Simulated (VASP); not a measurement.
**PtSe2: the band gap up a ladder of functionals**

Aim: the band gap of PtSe2 at many levels of theory on one cell, with the cost of each. The levels: PBE, LDA, PBEsol, r2SCAN, TB-mBJ, HSE06, TPSS, SCAN, HSE03, PBE + SOC and r2SCAN + SOC. The start cell is built, not measured: it takes the structure of COD entry 1537200, PtS2 (space group 164 there), with some of its atoms replaced by other elements, volume scaled by an estimate. Left out of this account: 2 further runs (bands with HSE06 + SOC: it ended just at its time limit, and its output was not read; orbitals: starting orbitals for a run that is left out). LASPH is on for some levels and off for others; the table marks which.

Calculated with VASP 6.6.1; PBE; plane waves and PAW (Pt, Se), in the first sound run; inputs show where later runs differ.

### Step 1. The starting structure

Before any relaxation, the start is as follows. It takes space group P-3m1 (No. 164, trigonal). The conventional cell has a = 3.625 Å, b = 3.625 Å, c = 5.155 Å, α = 90.00°, β = 90.00°, γ = 120.00°. Nearest to Pt lie 6 Se at 2.40 Å. Se has 3 Pt at 2.40 Å nearest. It derives from PtS2. it takes the structure of COD entry 1537200, PtS2 (space group 164 there), with some of its atoms replaced by other elements, volume scaled by an estimate. Farther neighbours and most contacts between anions are not listed.

As a file:

```cif
data_structure
_symmetry_space_group_name_H-M 'P 1'
_symmetry_Int_Tables_number 1
_cell_length_a 3.6251
_cell_length_b 3.6251
_cell_length_c 5.1553
_cell_angle_alpha 90.000
_cell_angle_beta 90.000
_cell_angle_gamma 120.000
_cell_volume 58.67
loop_
_atom_site_label
_atom_site_type_symbol
_atom_site_fract_x
_atom_site_fract_y
_atom_site_fract_z
_atom_site_occupancy
Pt1 Pt 0.00000 0.00000 0.00000 1
Se2 Se 0.33333 0.66667 0.22700 1
Se3 Se 0.66667 0.33333 0.77300 1
```

### Step 2. Rough relaxation of the start cell

The start is only an estimate, so a cheap relaxation brings it near a minimum before any careful run. PBE, the usual starting point, adds the gradient of the density.

Input file INCAR:

```
SYSTEM = PtSe2
PREC = Normal
ENCUT = 400
EDIFF = 1E-05
NELM = 60
ISMEAR = -1
SIGMA = 0.05
LREAL = .FALSE.
ALGO = Fast
GGA = PE
NBANDS = 17
LORBIT = 11
LWAVE = .FALSE.
LCHARG = .FALSE.
KPAR = 4
IBRION = 2
NSW = 40
ISIF = 3
EDIFFG = -0.04
```

Input file POSCAR:

```
PtSe2
1.0
    3.6251340000      0.0000000000      0.0000000000
   -1.8125670000      3.1394580000      0.0000000000
    0.0000000000      0.0000000000      5.1553190000
Pt Se
1 2
Direct
    0.0000000000      0.0000000000      0.0000000000
    0.3333333300      0.6666666700      0.2270000000
    0.6666666700      0.3333333300      0.7730000000
```

Input file KPOINTS:

```
Automatic mesh
0
Gamma
5 5 3
0 0 0
```

Potentials, in the order of the species: Pt and Se (PBE family, release 64).

Command:

```sh
mpirun -np 4 vasp_std
```

The program printed:

```text
[banner, memory and clock lines left out]
running    4 mpi-ranks, on    1 nodes
 distrk:  each k-point on    1 cores,    4 groups
 distr:  one band on    1 cores,    1 groups

 POSCAR found type information on POSCAR PtSe
 POSCAR found :  2 types and       3 ions
 LDA part: xc-table for (Slater+PW92), standard interpolation
 POSCAR, INCAR and KPOINTS ok, starting setup
 FFT: planning ... GRIDC
 FFT: planning ... GRID_SOFT
 FFT: planning ... GRID
 WAVECAR not read
 entering main loop
       N       E                     dE             d eps       ncg     rms          rms(c)
DAV:   1     0.899286080074E+02    0.89929E+02   -0.88570E+03   448   0.912E+02
DAV:   2    -0.111067886097E+02   -0.10104E+03   -0.98278E+02   517   0.199E+02
DAV:   3    -0.144000153291E+02   -0.32932E+01   -0.32793E+01   506   0.366E+01
DAV:   4    -0.144213434907E+02   -0.21328E-01   -0.21323E-01   516   0.312E+00
DAV:   5    -0.144216098199E+02   -0.26633E-03   -0.26633E-03   532   0.326E-01    0.170E+01
RMM:   6    -0.137084037083E+02    0.71321E+00   -0.30870E+00   408   0.104E+01    0.919E+00
RMM:   7    -0.135797401367E+02    0.12866E+00   -0.32251E-01   408   0.382E+00    0.479E+00
RMM:   8    -0.135562485620E+02    0.23492E-01   -0.27827E-02   408   0.132E+00    0.474E-01
RMM:   9    -0.135558562594E+02    0.39230E-03   -0.81809E-03   409   0.599E-01    0.133E-01
RMM:  10    -0.135560308764E+02   -0.17462E-03   -0.94340E-04   409   0.228E-01    0.639E-02
RMM:  11    -0.135560792791E+02   -0.48403E-04   -0.30291E-04   411   0.114E-01    0.233E-02
RMM:  12    -0.135560767090E+02    0.25701E-05   -0.61273E-05   370   0.543E-02
   1 F= -.13556077E+02 E0= -.13556053E+02  d E =-.135561E+02
 curvature:   0.00 expect dE= 0.000E+00 dE for cont linesearch  0.000E+00
 trial: gam= 0.00000 g(F)=  0.787E+00 g(S)=  0.422E+01 ort = 0.000E+00 (trialstep = 0.100E+01)
 search vector abs. value=  0.501E+01
 bond charge predicted
       N       E                     dE             d eps       ncg     rms          rms(c)
DAV:   1    -0.360894202314E+02   -0.22533E+02   -0.48949E+02   413   0.161E+02    0.755E+01
RMM:   2    -0.161222136462E+02    0.19967E+02   -0.51191E+01   408   0.483E+01    0.383E+01
RMM:   3    -0.139499872357E+02    0.21722E+01   -0.44837E+00   408   0.132E+01    0.235E+01
RMM:   4    -0.131137495528E+02    0.83624E+00   -0.11786E+00   408   0.670E+00    0.240E+01
RMM:   5    -0.124761288787E+02    0.63762E+00   -0.13568E+00   409   0.563E+00    0.577E+00
RMM:   6    -0.124538703639E+02    0.22259E-01   -0.30431E-01   409   0.278E+00    0.586E-01
RMM:   7    -0.124565306242E+02   -0.26603E-02   -0.20119E-02   408   0.855E-01    0.616E-01
RMM:   8    -0.124597498472E+02   -0.32192E-02   -0.54856E-03   408   0.421E-01    0.547E-01
RMM:   9    -0.124592869168E+02    0.46293E-03   -0.23094E-03   409   0.259E-01    0.129E-01
RMM:  10    -0.124592497582E+02    0.37159E-04   -0.53068E-04   413   0.130E-01    0.920E-02
RMM:  11    -0.124592655852E+02   -0.15827E-04   -0.10897E-04   393   0.573E-02    0.910E-02
RMM:  12    -0.124591670604E+02    0.98525E-04   -0.19074E-04   403   0.642E-02    0.362E-02
RMM:  13    -0.124591783339E+02   -0.11274E-04   -0.10611E-04   407   0.487E-02    0.217E-02
RMM:  14    -0.124591811951E+02   -0.28611E-05   -0.84456E-06   257   0.166E-02
   2 F= -.12459181E+02 E0= -.12456266E+02  d E =0.109690E+01
[... from here on, the cycles between the ionic steps are left out ...]
   3 F= -.14262674E+02 E0= -.14261504E+02  d E =-.706597E+00
   4 F= -.14270371E+02 E0= -.14269379E+02  d E =-.714294E+00
   5 F= -.14270965E+02 E0= -.14270038E+02  d E =-.714888E+00
   6 F= -.14270733E+02 E0= -.14269844E+02  d E =-.714656E+00
   7 F= -.14272975E+02 E0= -.14272084E+02  d E =-.224151E-02
   8 F= -.14274058E+02 E0= -.14273171E+02  d E =-.332536E-02
   9 F= -.14273455E+02 E0= -.14272497E+02  d E =0.603228E-03
 trial-energy change:    0.000603  1 .order    0.000528   -0.001386    0.002442
 step:   0.3680(harm=  0.3967)  dis= 0.00060  next Energy=   -14.274288 (dE=-0.230E-03)
 bond charge predicted
       N       E                     dE             d eps       ncg     rms          rms(c)
DAV:   1    -0.142788081219E+02   -0.53555E-02   -0.81897E-02   423   0.236E+00    0.413E-01
RMM:   2    -0.142753465248E+02    0.34616E-02   -0.13424E-02   408   0.744E-01    0.251E-01
RMM:   3    -0.142744277323E+02    0.91879E-03   -0.14382E-03   408   0.236E-01    0.103E-01
RMM:   4    -0.142742684644E+02    0.15927E-03   -0.84630E-04   408   0.163E-01    0.395E-02
RMM:   5    -0.142742769010E+02   -0.84366E-05   -0.56252E-05   387   0.502E-02
  10 F= -.14274277E+02 E0= -.14273364E+02  d E =-.218494E-03
 curvature:  -0.20 expect dE=-0.109E-05 dE for cont linesearch -0.334E-06
 trial: gam= 0.00000 g(F)=  0.458E-05 g(S)=  0.922E-06 ort =-0.462E-04 (trialstep = 0.950E+00)
 search vector abs. value=  0.550E-05
 reached required accuracy - stopping structural energy minimisation
```

It took 13 s on 4 MPI ranks of Intel Xeon Platinum 8488C (Sapphire Rapids), shared host; peak memory 0.55 GiB.

The logs omit lines about the potential files and the build; timing stands in the text.

From OUTCAR (step 2):

```text
ion  position               nearest neighbor table
   1  0.000  0.000  0.000-   2 2.40   3 2.40   3 2.40   2 2.40   3 2.40   2 2.40
   2  0.333  0.667  0.227-   1 2.40   1 2.40   1 2.40
   3  0.667  0.333  0.773-   1 2.40   1 2.40   1 2.40

  LATTYP: Found a hexagonal cell.
 ALAT       =     3.6251340000
 C/A-ratio  =     1.4221043967

 Subroutine GETGRP returns: Found 12 space group operations
 (whereof 12 operations were pure point group operations)

The static configuration has the point symmetry D_3d.

 Found     12 irreducible k-points:

   k-points           NKPTS =     12   k-points in BZ     NKDIM =     12   number of bands    NBANDS=     17

   dimension x,y,z NGX =    18 NGY =   18 NGZ =   28
   dimension x,y,z NGXF=    36 NGYF=   36 NGZF=   56

   ENCUT  =  400.0 eV  29.40 Ry    5.42 a.u.   5.91  5.91  8.41*2*pi/ulx,y,z

   NELECT =      22.0000    total number of electrons

 k-points in reciprocal lattice and weights: Automatic mesh
   0.00000000  0.00000000  0.00000000       0.013
   0.20000000 -0.00000000  0.00000000       0.080
   0.40000000 -0.00000000  0.00000000       0.080
   0.20000000  0.20000000  0.00000000       0.080
   0.40000000  0.20000000  0.00000000       0.080
   0.00000000  0.00000000  0.33333333       0.027
   0.20000000 -0.00000000  0.33333333       0.080
   0.00000000  0.20000000  0.33333333       0.080
   0.40000000 -0.00000000  0.33333333       0.080
   0.00000000  0.40000000  0.33333333       0.080
   0.20000000  0.20000000  0.33333333       0.160
   0.40000000  0.20000000  0.33333333       0.160

 average (electrostatic) potential at core
       1 -69.6411       2 -53.7470       3 -53.7470

 E-fermi :   5.5493

 k-point     1 :       0.0000    0.0000    0.0000
  band No.  band energies     occupation
    ...
      7       1.6496      2.00000
      8       2.9754      2.00000
      9       4.3663      2.00000
     10       4.3663      2.00000
     11       5.4643      1.69139
     12       6.9488      0.00000
     13       6.9488      0.00000
     14       9.1602      0.00000
     15       9.3587      0.00000
     16      12.6923      0.00000
    ...

 k-point     2 :       0.2000   -0.0000    0.0000
  band No.  band energies     occupation
    ...
      7       1.4356      2.00000
      8       2.3069      2.00000
      9       3.6606      2.00000
     10       4.0245      2.00000
     11       4.6935      2.00000
     12       6.4377      0.00000
     13       6.9550      0.00000
     14      10.3623      0.00000
     15      10.9973      0.00000
     16      12.5280      0.00000
    ...

 k-point     3 :       0.4000   -0.0000    0.0000
  band No.  band energies     occupation
    ...
      7       1.6635      2.00000
      8       2.0241      2.00000
      9       2.5931      2.00000
     10       2.8254      2.00000
     11       3.0725      2.00000
     12       6.2384      0.00000
     13       7.3491      0.00000
     14       9.7884      0.00000
     15      11.2982      0.00000
     16      12.6749      0.00000
    ...

  Total       -0.0052799     -0.0052799      0.0012623      0.0000000      0.0000000      0.0000000
  in kB       -0.1266662     -0.1266661      0.0302817      0.0000000      0.0000000      0.0000000
  external PRESSURE =      -0.0743502 kB  Pullay stress =       0.0000000 kB

  energy-cutoff  :      400.00
  volume of cell :       66.78
      direct lattice vectors                 reciprocal lattice vectors
     3.784597588  0.000000000  0.000000000     0.264228885  0.152552625 -0.000000000
    -1.892298794  3.277557500 -0.000000000    -0.000000000  0.305105250 -0.000000000
     0.000000000  0.000000000  5.384024096    -0.000000000  0.000000000  0.185734681

 POSITION                                       TOTAL-FORCE (eV/Angst)
 -----------------------------------------------------------------------------------
     -1.89230      3.27756      5.38402         0.000000     -0.000000      0.000000
     -0.00000      2.18504      1.28666        -0.000000     -0.000000     -0.006887
      1.89230      1.09252      4.09736         0.000000      0.000000      0.006887
 -----------------------------------------------------------------------------------
    total drift:                                0.000000     -0.000000      0.000000

  FREE ENERGIE OF THE ION-ELECTRON SYSTEM (eV)
  ---------------------------------------------------
  free  energy   TOTEN  =       -14.2742769010 eV

  energy  without entropy=      -14.2724513813  energy(sigma->0) =      -14.27336414

 reached required accuracy - stopping structural energy minimisation

 total charge
# of ion       s       p       d       tot
------------------------------------------
    1        0.666   0.666   7.993   9.325
    2        1.484   2.219   0.058   3.761
    3        1.484   2.219   0.058   3.761
--------------------------------------------------
tot          3.634   5.104   8.109  16.848

[... 3 further parts left out ...]
```

The gap is read on the k-mesh alone, so it is an upper bound where the band edges lie off the mesh. The bonds form layers, held to each other by dispersion, which PBE lacks, so the spacing between them is unreliable. This relaxation is a rough one on cheap settings, only to bring the start near its minimum. After so large a change of volume the plane waves of the start cell no longer fit, so the final stress carries a basis-set error. The run keeps the 12 symmetry operations of its start, so it cannot find a distortion of lower symmetry.

Step by step:

```
step  energy less that of the first step (eV)  largest force (eV/Å)  pressure (GPa)  volume (Å³)
   1                                   0.0000                2.8563           25.24        58.67
   2                                   1.0969                2.0796          -16.27        88.87
   3                                  -0.7066                0.1173           -2.07        68.06
   4                                  -0.7143                0.0491           -0.64        67.25
   5                                  -0.7149                0.1133           -0.10        66.96
   6                                  -0.7147                0.1509            0.24        66.79
   7                                  -0.7169                0.0992            0.31        66.71
   8                                  -0.7180                0.0290            0.38        66.60
   9                                  -0.7174                0.0812           -0.62        67.15
  10                                  -0.7182                0.0069           -0.01        66.78
```

```
conventional cell, symmetrised  before  after   change
                         a (Å)   3.625  3.785   +4.4 %
                         b (Å)   3.625  3.785   +4.4 %
                         c (Å)   5.155  5.384   +4.4 %
              volume (Å³/atom)   19.56  22.26  +13.8 %
```

The atoms that moved most (Å, as changes of fractional coordinates times the final cell):

```
atom     dx     dy      dz  length
 Se3  0.000  0.000  -0.064   0.064
 Se2  0.000  0.000   0.064   0.064
```

Final coordinates:

```cif
data_structure
_symmetry_space_group_name_H-M 'P 1'
_symmetry_Int_Tables_number 1
_cell_length_a 3.7846
_cell_length_b 3.7846
_cell_length_c 5.3840
_cell_angle_alpha 90.000
_cell_angle_beta 90.000
_cell_angle_gamma 120.000
_cell_volume 66.78
loop_
_atom_site_label
_atom_site_type_symbol
_atom_site_fract_x
_atom_site_fract_y
_atom_site_fract_z
_atom_site_occupancy
Pt1 Pt 0.00000 0.00000 0.00000 1
Se2 Se 0.33333 0.66667 0.23898 1
Se3 Se 0.66667 0.33333 0.76102 1
```

A gap read on the k-mesh alone can miss the band edges.

Numbers from this step:

- electrons: 22
- bands: 17
- irreducible k-points: 12
- symmetry operations: 12
- free energy (TOTEN): -14.27 eV
- energy at zero smearing: -14.27 eV
- Fermi energy: 5.549 eV
- pressure: -0.007435 GPa
- metallic: no
- valence top at k: 0, 0, 0
- conduction bottom at k: 0.2, 0.2, 0
- least direct gap at k: 0, 0.2, 0.3333
- SCF cycles over all ionic steps: 74
- gap on the k-mesh: 0.3241 eV
- least direct gap on the k-mesh: 0.9011 eV

It ends with a largest force of 0.007 eV/Å and a pressure of -0.01 GPa.

### Going back: a gap that belongs to the k points

The gap of the cell relaxation in step 2 is read on a 5×5×3 mesh. That only samples the bands. Where the band edges lie between the points the gap comes out too wide, and bands that touch or cross can seem to have a gap. VASP doesn't warn of that.

Below, "first run" is the cell relaxation in step 2. The reruns are single points on the cell at which that run ended, with a narrow smearing, on meshes that are multiples of six and so hold the zone's halves and thirds. Changes from the first run's INCAR to the rerun's:

```diff
-ISMEAR = -1
+ISMEAR = 0
-SIGMA = 0.05
+SIGMA = 0.01
-IBRION = 2
-NSW = 40
-ISIF = 3
+ISIF = 2
-EDIFFG = -0.04
```

The rerun's KPOINTS:

```
Automatic mesh
0
Gamma
18 18 12
0 0 0
```

Started by `mpirun -np 4 vasp_std`, the last run ends with:

```text
RMM:  10    -0.142649893333E+02   -0.17455E-03   -0.12555E-03 15283   0.243E-01    0.493E-02
RMM:  11    -0.142650127383E+02   -0.23405E-04   -0.30321E-04 15892   0.117E-01    0.281E-02
RMM:  12    -0.142650187208E+02   -0.59824E-05   -0.56502E-05 14292   0.497E-02
   1 F= -.14265019E+02 E0= -.14265004E+02  d E =-.296511E-04
```

The runs side by side ("none" means an overlap, or a gap under 0.02 eV):

| run | k mesh | gap (eV) | wall time |
| --- | --- | --- | --- |
| first run | 5×5×3 | 0.324 | 13 s on 4 ranks |
| the same again | 5×5×3 | 0.324 | 11 s on 4 ranks |
| test | 12×12×6 | none | 6.1 s on 4 ranks |
| rerun | 18×18×12 | none | 29 s on 4 ranks |

The first run was on 4 MPI ranks of Intel Xeon Platinum 8488C (Sapphire Rapids), shared host. The later ones used another build of VASP 6.6.1, on AMD EPYC (Zen 3 and Zen 4) in virtual machines on shared hosts, so their times compare only roughly.

The gap of 0.324 eV came from the sampling. With PBE, this cell of PtSe2 has none above 0.02 eV: its bands overlap, touch or nearly touch, so at this level it is a metal or semimetal for practical purposes. Where the text above gives it a gap or calls it not metallic, that holds for the sampled points alone. Any other gap in this study is an upper bound in the same way, and wasn't redone in this section.

[end of part 1 of 7]

[Lines on the potential files, build, host, timing and source positions are cut from VASP's logs without a mark.]

[Logs are printed without paths, hosts, clocks, repeated set-up lines and the standing remarks that a program may print on its own settings, such as how far it seeks lower states.]

[Hosts, paths, dates, database ids (printed as entryN), source tags and the programs' standing remarks are cut or masked in the printed files.]

[In band tables of VASP the shares of atoms and orbitals are scaled to a sum of 1 inside the atoms' spheres.]
